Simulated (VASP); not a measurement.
# GW on WS2 (Tungstenite), part 4 of 4

Aim: the quasiparticle gap of WS2 (Tungstenite), and what it costs to get it. The cell has space group P6_3/mmc. The start is a cell from a database of measured crystal structures.

VASP 6.6.1, plane waves and PAW; the level of theory is named at each step.

So far, quasiparticle gap on the mesh (eV): step 4 (G0W0, ENCUTGW 80, bands in the sums 184) 1.55; step 6 (G0W0, ENCUTGW 110, bands in the sums 288) 1.58; step 8 (G0W0, ENCUTGW 140, bands in the sums 416) 1.60.

The database entry behind the starting cell differs from later determinations by our own check (an axis about 1.4 % long against later determinations), so it need not match the best structure at ambient conditions.

### 9. G0W0, one more run

Level of this step: G0W0 on PBE, no spin polarisation; plane waves and PAW (W_sv_GW, S_GW) (VASP).

A run with a slip in its input follows, to show how it looks in the output.

Contents of INCAR:

```
SYSTEM = WS2
PREC = Accurate
ENCUT = 340
ISMEAR = 0
SIGMA = 0.01
LREAL = .FALSE.
GGA = PE
NBANDS = 416
LASPH = .TRUE.
ALGO = EVGW0
NELMGW = 1
ENCUTGW = 25
NOMEGA = 48
PRECFOCK = Fast
NBANDSGW = 40
LWAVE = .FALSE.
LCHARG = .FALSE.
```

Contents of POSCAR:

```
WS2
1.0
    3.1800000000      0.0000000000      0.0000000000
   -1.5900000000      2.7539607840      0.0000000000
    0.0000000000      0.0000000000     12.5000000000
W S
2 4
Direct
    0.3333333333      0.6666666667      0.2500000000
    0.6666666667      0.3333333333      0.7500000000
    0.3333333333      0.6666666667      0.6250000000
    0.6666666667      0.3333333333      0.1250000000
    0.3333333333      0.6666666667      0.8750000000
    0.6666666667      0.3333333333      0.3750000000
```

Contents of KPOINTS:

```
Automatic mesh
0
Gamma
6 6 2
0 0 0
```

PAW data sets: W_sv_GW and S_GW (PBE family, release 64).

On the command line:

```sh
$ mpirun -np 8 vasp_std
```

Log:

```text
[banner, memory and clock lines left out]
running    8 mpi-ranks, on    1 nodes
 distrk:  each k-point on    8 cores,    1 groups
 distr:  one band on    1 cores,    8 groups

 POSCAR found type information on POSCAR W S
 POSCAR found :  2 types and       6 ions
 [... a notice as in an earlier step ...]

|                                                                             |
|           W    W    AA    RRRRR   N    N  II  N    N   GGGG   !!!           |
|           W    W   A  A   R    R  NN   N  II  NN   N  G    G  !!!           |
|           W    W  A    A  R    R  N N  N  II  N N  N  G       !!!           |
|           W WW W  AAAAAA  RRRRR   N  N N  II  N  N N  G  GGG   !            |
|           WW  WW  A    A  R   R   N   NN  II  N   NN  G    G                |
|           W    W  A    A  R    R  N    N  II  N    N   GGGG   !!!           |
|                                                                             |
|     The default for ENCUTGWSOFT is different in this version of VASP.       |
|     please manually set ENCUTGWSOFT =25 in the INCAR file.                  |
|                                                                             |

 LDA part: xc-table for (Slater+PW92), standard interpolation
 found WAVECAR, reading the header
 POSCAR, INCAR and KPOINTS ok, starting setup
 FFT: planning ... GRIDC
 FFT: planning ... GRID_SOFT
 FFT: planning ... GRID
 reading WAVECAR
 the WAVECAR file was read successfully
 initial charge from wavefunction
 available memory per node:     35.26 GB, setting MAXMEM to     36106

 The Fermi energy was updated, please check that it is located mid-gap
 values below the HOMO (VB) or above the LUMO (CB) will cause erroneous energies
 E-fermi :   8.0179

 calculate exact exchange contribution
 the WAVEDER file was read successfully
 [... a notice as in an earlier step ...]

energies w=
    0.000    0.000    1.094    0.000    2.183    0.000    3.263    0.000
    4.332    0.000    5.386    0.000    6.423    0.000    7.442    0.000
    8.442    0.000    9.424    0.000   10.388    0.000   11.337    0.000
   12.272    0.000   13.196    0.000   14.111    0.000   15.020    0.000
   15.927    0.000   16.835    0.000   17.748    0.000   18.669    0.000
   19.604    0.000   20.556    0.000   21.532    0.000   22.538    0.000
   23.579    0.000   24.663    0.000   25.799    0.000   26.997    0.000
   28.269    0.000   29.628    0.000   31.091    0.000   32.679    0.000
   34.416    0.000   36.334    0.000   38.472    0.000   40.879    0.000
   43.623    0.000   46.788    0.000   50.493    0.000   54.900    0.000
   60.241    0.000   66.860    0.000   75.284    0.000   86.369    0.000
  101.602    0.000  123.813    0.000  159.125    0.000  223.736    0.000
 responsefunction array rank=      48
 LDA part: xc-table for (Slater+PW92), standard interpolation

 min. memory requirement per mpi rank    274.5 MB, per node   2196.0 MB

 allocating   6 responsefunctions rank=    48
 shmem allocating  48 responsefunctions rank=    48
 response function shared by NCSHMEM nodes    1
 Doing            6  frequencies on each core in blocks of           48
NQ=   1    0.0000    0.0000    0.0000,
|.........|.........|.........|.........|.........|.........|.........|.........
 performed       1926000 updates of chi_q(r,r)
 total number of BLAS operations         25.90 Gflops
NQ=   2    0.1667    0.0000    0.0000,
|.........|.........|.........|.........|.........|.........|.........|.........
 performed       5382000 updates of chi_q(r,r)
 total number of BLAS operations         57.87 Gflops
NQ=   3    0.3333    0.0000    0.0000,
|.........|.........|.........|.........|.........|.........|.........|.........
 performed       8838000 updates of chi_q(r,r)
 total number of BLAS operations         86.19 Gflops
NQ=   4    0.5000    0.0000    0.0000,
|.........|.........|.........|.........|.........|.........|.........|.........
 performed      11429000 updates of chi_q(r,r)
 total number of BLAS operations        107.42 Gflops
NQ=   5    0.1667    0.1667    0.0000,
|.........|.........|.........|.........|.........|.........|.........|.........
 performed      14885000 updates of chi_q(r,r)
 total number of BLAS operations        130.68 Gflops
NQ=   6    0.3333    0.1667    0.0000,
|.........|.........|.........|.........|.........|.........|.........|.........
 performed      18741000 updates of chi_q(r,r)
 total number of BLAS operations        158.45 Gflops
NQ=   7    0.3333    0.3333    0.0000,
|.........|.........|.........|.........|.........|.........|.........|.........
 performed      20999000 updates of chi_q(r,r)
 total number of BLAS operations        171.62 Gflops
NQ=   8    0.0000    0.0000    0.5000,
|.........|.........|.........|.........|.........|.........|.........|.........
 performed      22925000 updates of chi_q(r,r)
 total number of BLAS operations        189.43 Gflops
NQ=   9    0.1667    0.0000    0.5000,
|.........|.........|.........|.........|.........|.........|.........|.........
 performed      26381000 updates of chi_q(r,r)
 total number of BLAS operations        217.75 Gflops
NQ=  10    0.3333    0.0000    0.5000,
|.........|.........|.........|.........|.........|.........|.........|.........
 performed      29837000 updates of chi_q(r,r)
 total number of BLAS operations        242.64 Gflops
NQ=  11    0.5000    0.0000    0.5000,
|.........|.........|.........|.........|.........|.........|.........|.........
 performed      32428000 updates of chi_q(r,r)
 total number of BLAS operations        263.87 Gflops
NQ=  12    0.1667    0.1667    0.5000,
|.........|.........|.........|.........|.........|.........|.........|.........
 performed      35884000 updates of chi_q(r,r)
 total number of BLAS operations        295.84 Gflops
NQ=  13    0.3333    0.1667    0.5000,
|.........|.........|.........|.........|.........|.........|.........|.........
 performed      39740000 updates of chi_q(r,r)
 total number of BLAS operations        323.61 Gflops
NQ=  14    0.3333    0.3333    0.5000,
|.........|.........|.........|.........|.........|.........|.........|.........
 performed      41998000 updates of chi_q(r,r)
 total number of BLAS operations        334.02 Gflops
 resolving degeneracies of screened two electron integrals

 calculate QP shifts <psi_nk| G(iteration)W_0 |psi_nk>: iteration 1
 entering main loop
```

Elapsed: 5.1 min, on 8 MPI ranks of Intel Xeon 6975P-C (Granite Rapids), shared host; peak memory 2.5 GiB.

From OUTCAR (step 9):

```text
   NELECT =      52.0000    total number of electrons

 E-fermi :   8.0179

 QP shifts <psi_nk| G(iteration)W_0 |psi_nk>: iteration 1
 for sc-GW calculations column KS-energies equals QP-energies in previous step
 and V_xc(KS)=  KS-energies - (<T + V_ion + V_H > + <T+V_H+V_ion>^1  + <V_x>^1)
 k-point   1 :       0.0000    0.0000    0.0000
  band No.  KS-energies  QP-energies   sigma(KS)   V_xc(KS)     V^pw_x(r,r')   Z            occupation Imag(sigma)
    ...
     23       5.2297       5.4402     -14.9116     -15.1770     -17.1534       0.7930       2.0000       0.2845
     24       5.9234       5.9347     -13.6836     -13.6979     -16.2995       0.7953       2.0000       0.3077
     25       6.4038       6.5603     -13.8328     -14.0306     -15.2612       0.7909       2.0000       0.2264
     26       7.4947       7.8479     -14.7434     -15.1895     -15.8722       0.7920       2.0000       0.1628
     27       9.7386      10.8359     -13.5447     -14.9206     -10.2770       0.7975       0.0000      -0.3039
     28       9.7386      10.8359     -13.5447     -14.9206     -10.2770       0.7975       0.0000      -0.3039
     29       9.7463      10.8394     -13.4779     -14.8480     -10.1997       0.7978       0.0000      -0.3047
     30       9.7463      10.8394     -13.4779     -14.8480     -10.1997       0.7978       0.0000      -0.3047
    ...

 k-point   2 :       0.1667    0.0000    0.0000
  band No.  KS-energies  QP-energies   sigma(KS)   V_xc(KS)     V^pw_x(r,r')   Z            occupation Imag(sigma)
    ...
     23       5.1779       5.1505     -13.6280     -13.5935     -16.2405       0.7939       2.0000       0.3216
     24       6.0061       6.0360     -13.7174     -13.7550     -16.2967       0.7965       2.0000       0.2985
     25       6.3222       6.5227     -14.1704     -14.4241     -15.7451       0.7905       2.0000       0.2370
     26       6.6874       6.9562     -14.4228     -14.7622     -15.8822       0.7920       2.0000       0.2102
     27       9.0678       9.9522     -13.0518     -14.1591      -9.9783       0.7987       0.0000      -0.2764
     28       9.4895      10.5148     -13.6034     -14.8913     -10.5797       0.7961       0.0000      -0.2927
     29       9.5979      10.6176     -13.5508     -14.8263     -10.0709       0.7995       0.0000      -0.3074
     30       9.6812      10.7495     -13.7609     -15.1044     -10.6512       0.7952       0.0000      -0.3096
    ...

[... 9 parts as in an earlier step ...]

[... 7 further parts left out ...]
```

The run converged, but on settings that are not sound, so its numbers are not to be trusted.

The fault in the input: response cutoff far too low (ENCUTGW = 25). 

### 10. Summary

This step: GW series: G0W0 on PBE; plane waves and PAW (VASP 6.6.1).

This step runs nothing: it gathers the runs above.

Numbers from this step:

```
gap extrapolated to a complete basis        : 1.643 eV
direct gap extrapolated to a complete basis : 2.385 eV
```

Cost is wall time times ranks on a shared host, with the step that makes the empty bands. GW runs:

| level | bands | ENCUTGW (eV) | NOMEGA | k mesh | starting gap (eV) | quasiparticle gap (eV) | direct gap (eV) | cost (core minutes) |
| --- | --- | --- | --- | --- | --- | --- | --- | --- |
| G0W0 | 184 | 80 | 48 | 6x6x2 | 1.046 | 1.546 | 2.395 | 40.28 |
| G0W0 | 288 | 110 | 48 | 6x6x2 | 1.046 | 1.58 | 2.388 | 59.16 |
| G0W0 | 416 | 140 | 48 | 6x6x2 | 1.046 | 1.603 | 2.391 | 90.41 |

### 11. Outcome

| Item | Value |
| --- | --- |
| G0W0 on PBE, 416 bands, ENCUTGW 140 eV, NOMEGA 48, mesh 6×6×2 | 1.046 → 1.603 eV |
| G0W0 on PBE, 184 bands, ENCUTGW 80 eV, NOMEGA 48, mesh 6×6×2 | 1.046 → 1.546 eV |
| gap at a complete basis (linear in ENCUTGW^-3/2) | 1.64 eV |

G0W0 gives a quasiparticle gap of 1.603 eV on the mesh, 0.56 eV over the PBE gap on the same mesh. On mesh and path the starting valence top lies at Γ and the conduction bottom at (0.167, 0.167, 0), so the starting gap is indirect. Both points lie on the GW mesh. The steps of the series move the gap by +34, +22 meV; the last costs 1.5 times the one before. The last step lies within a tolerance of 30 meV, picked for this account, and the last two together move the gap by +56 meV. Extrapolated from the last three points to a complete basis, the gap is 1.64 eV, +41 meV from the dearest run. The three points are fitted by a line in ENCUTGW^-3/2; a bend in them isn't tested. The extrapolation removes the error of the response basis alone, at this mesh, ENCUT and data set. Spin-orbit coupling is left out; with W in the cell it can split or shift band edges, by an amount that depends on which atoms form them and isn't tested here. The atoms weren't relaxed and carry forces of up to 0.16 eV/Å at PBE in the first static run, so the numbers belong to the given coordinates, and a relaxation would change them. VASP warned that the automatic setting of its frequency mesh failed, and advised more k points, in all GW runs. Those values are in doubt. Not tabulated here, as repeats of values shown or as unfit to read for their mesh, reference level or band range: eps2 curves (empty bands); eps1 curves and static values (empty bands); gaps (empty bands). The run with response cutoff far too low isn't used: the response function can't resolve the local fields. It gave 1.481 eV for the quasiparticle gap on the mesh, against 1.603 eV in the run without the slip that is nearest to it in settings (INCAR differs in ENCUTGW).

### Going back to the frequency grid

The main run discussed here is from an earlier part, so its input isn't shown above.

The log of the run of G0W0 on PBE for WS2 with 184 bands and a gap of 1.546 eV flags a fault:

```text
 -----------------------------------------------------------------------------
|                                                                             |
|           W    W    AA    RRRRR   N    N  II  N    N   GGGG   !!!           |
|           W    W   A  A   R    R  NN   N  II  NN   N  G    G  !!!           |
|           W    W  A    A  R    R  N N  N  II  N N  N  G       !!!           |
|           W WW W  AAAAAA  RRRRR   N  N N  II  N  N N  G  GGG   !            |
|           WW  WW  A    A  R   R   N   NN  II  N   NN  G    G                |
|           W    W  A    A  R    R  N    N  II  N    N   GGGG   !!!           |
|                                                                             |
|     Automatic setting of frequency mesh for GW failed. Frequency mesh       |
|     properly not suitable for determining QP energies. Consider             |
|     increasing number of kpoints.                                           |
|                                                                             |
 -----------------------------------------------------------------------------
```

NOMEGA = 48 has to cover frequencies up to 421 eV, and near 10 eV its points are 0.98 eV apart. Its first step, 1.12 eV, is too large beside a starting gap of 1.05 eV. The warning suggests more k points, but the grid itself can be refined on the same mesh. Unless CSHIFT is set, fewer frequencies also mean a wider broadening of the response, and a wide broadening shifts the quasiparticle levels.

The rerun takes more frequencies, sets the end of the grid's dense part (OMEGAMAX), and fixes CSHIFT so that grid and broadening can be tested one at a time. After a fresh ground state and empty bands, the GW step runs with these changes:

```diff
-NOMEGA = 48
+NOMEGA = 384
+MAXMEM = 1400
+OMEGAMAX = 30
+CSHIFT = 0.2
```

MAXMEM only caps each rank's memory. Started by `mpirun -np 8 vasp_std`, it gives these band edges in OUTCAR:

```text
 k-point   1 :       0.0000    0.0000    0.0000
  band No.  KS-energies  QP-energies   sigma(KS)   V_xc(KS)     V^pw_x(r,r')   Z            occupation Imag(sigma)
    ...
     26       7.4947       7.6382     -15.0011     -15.1895     -15.8722       0.7616       2.0000       0.0179
    ...
 k-point   5 :       0.1667    0.1667    0.0000
  band No.  KS-energies  QP-energies   sigma(KS)   V_xc(KS)     V^pw_x(r,r')   Z            occupation Imag(sigma)
    ...
     27       8.5412       9.0140     -13.2206     -13.8346      -9.8714       0.7700       0.0000      -0.0331
```

The series that tests it:

| run | NOMEGA | OMEGAMAX (eV) | CSHIFT (eV) | spacing near 10 eV (eV) | grid warning | gap (eV) | wall time |
| --- | --- | --- | --- | --- | --- | --- | --- |
| first run | 48 | default | default | 0.98 | yes | 1.546 | 4.7 min |
| the same again | 48 | default | default | 0.98 | yes | 1.546 | 5.4 min |
| test | 192 | 30 | 0.4 | 0.31 | no | 1.391 | 5.4 min |
| test | 192 | 30 | 0.2 | 0.31 | no | 1.380 | 5.4 min |
| rerun | 384 | 30 | 0.2 | 0.15 | no | 1.376 | 4.7 min |

Doubling the grid from 192 to 384 points moves the gap by 5 meV, and the warning is gone. Halving the broadening from 0.4 to 0.2 eV moves it by 11 meV. The rerun is thus converged in the frequency integration to about 0.02 eV. Differences are taken before rounding. The first run was on 8 MPI ranks of Intel Xeon 6975P-C (Granite Rapids), shared host. The new runs used another build of VASP 6.6.1, on 8 MPI ranks of AMD EPYC (Zen 3) in a virtual machine, shared host.

Each of these GW runs was repeated in this way:

| run | first gap (eV) | rerun (eV) | change (eV) | direct gap (eV) | NOMEGA | last doubling (eV) | wall time, on various hosts |
| --- | --- | --- | --- | --- | --- | --- | --- |
| G0W0 on PBE, 184 bands, ENCUTGW 80 eV | 1.546 | 1.376 | -0.170 | 2.395 → 2.230 | 48 → 384 | -0.005 | 4.7 min (8 ranks) → 4.7 min (8 ranks) |
| G0W0 on PBE, 288 bands, ENCUTGW 110 eV | 1.580 | 1.412 | -0.169 | 2.388 → 2.226 | 48 → 384 | -0.003 | 7.1 min (8 ranks) → 6.3 min (16 ranks) |
| G0W0 on PBE, 416 bands, ENCUTGW 140 eV | 1.603 | 1.435 | -0.167 | 2.391 → 2.229 | 48 → 384 | -0.003 | 11 min (8 ranks) → 16 min (16 ranks) |
| G0W0 on PBE, 416 bands, ENCUTGW 25 eV (step 9) | 1.481 | 1.301 | -0.180 | 2.373 → 2.200 | 48 → 384 | +0.002 | 5.1 min (8 ranks) → 5.8 min (8 ranks) |

The coarse grids put every gap too high, by 0.17 to 0.18 eV. The reruns' values replace them. Differences between these gaps change by up to 0.013 eV. The gap extrapolated in ENCUTGW^(-3/2) (from 3 runs) becomes 1.478 eV in place of 1.643 eV. Any other number above that rests on the quasiparticle levels is still that of the coarse grid. Convergence in the bands, the response cutoff and the k mesh is a separate matter, which this test doesn't settle.

[Lines on the potential files, build, host, timing and source positions are cut from VASP's logs without a mark.]

[Logs are printed without paths, hosts, clocks, repeated set-up lines and the standing remarks that a program may print on its own settings, such as how far it seeks lower states.]

[Hosts, paths, dates, database ids (printed as entryN), source tags and the programs' standing remarks are cut or masked in the printed files.]

[Pressures printed for these runs are not shown converged in the cutoff: they can be off by several GPa and have the wrong sign.]

[In band tables of VASP the shares of atoms and orbitals are scaled to a sum of 1 inside the atoms' spheres.]
